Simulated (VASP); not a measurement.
A run of VASP 6.6.1:

Contents of INCAR:

```
SYSTEM = SnH
PREC = Accurate
ENCUT = 600
EDIFF = 1E-6
ISMEAR = -1
SIGMA = 0.02
LREAL = .FALSE.
LASPH = .TRUE.
NELM = 60
ALGO = Normal
ISIF = 3
LWAVE = .FALSE.
LCHARG = .FALSE.
LDIPOL = .TRUE.
IDIPOL = 3
DIPOL = 0.5 0.5 0.309
GGA = CA
IBRION = 2
NSW = 80
EDIFFG = -0.005
```

KPOINTS

```
regular mesh
0
G
  6 6 1
  0 0 0
```

The input POSCAR:

```
SnH
1.0
    4.7134077422      0.0000000000      0.0000000000
   -2.3567038711      4.0819308431      0.0000000000
    0.0000000000      0.0000000000     32.3669333360
Sn H
2 2
Direct
    0.3333333333      0.6666666667      0.3216805084
    0.6666666667      0.3333333333      0.2962340711
    0.3333333333      0.6666666667      0.3753505311
    0.6666666667      0.3333333333      0.2425640483
```

Potentials or basis: VASP PAW LDA potentials, release 64 (Sn_d, H).

Command:

```sh
$ cat potpaw_LDA.64/Sn_d/POTCAR potpaw_LDA.64/H/POTCAR > POTCAR
$ mpirun -np 1 vasp_std > vasp.out
```

Hardware: 1 thread of AMD EPYC 9R45 96-Core Processor (Zen 5), with other jobs on the host.

Problem. How long does it take, and how much memory?

Solution. It took 9.2 min on 1 thread of AMD EPYC 9R45 96-Core Processor (Zen 5), on a shared host, peak memory 0.66 GiB. Counts: scf iterations 112, k points 7, ion steps 8.

A closer look at the VASP input:

There is a fault in the input of the VASP run above. ISIF = 3 relaxes the whole cell, including the vector across the vacuum. That length has no physical value to relax to, so the relaxed volume means nothing, and if the vacuum shrinks the periodic images begin to interact. Only the in-plane vectors should relax.

So the calculation was run again with this line in the INCAR, and nothing else changed:

```
LATTICE_CONSTRAINTS = .TRUE. .TRUE. .FALSE.
```

|  | first run | second run |
| --- | --- | --- |
| length of the vector across the vacuum (Å) | 32.187 | 32.367 |
| relaxed length of the first cell vector (Å) | 4.582 | 4.582 |
| relaxed length of the second cell vector (Å) | 4.582 | 4.582 |
| gap on the k mesh (eV) | 0.66 | 0.66 |

The first run's third vector and volume are artefacts of the relaxation. The in-plane vectors agree to 0.002 Å, so those stand.

Both runs used VASP 6.6.1, the later one in a build with local bug fixes that don't change this comparison. The second took 6.7 min on one core of an Intel Xeon 6975P-C, on a shared host.
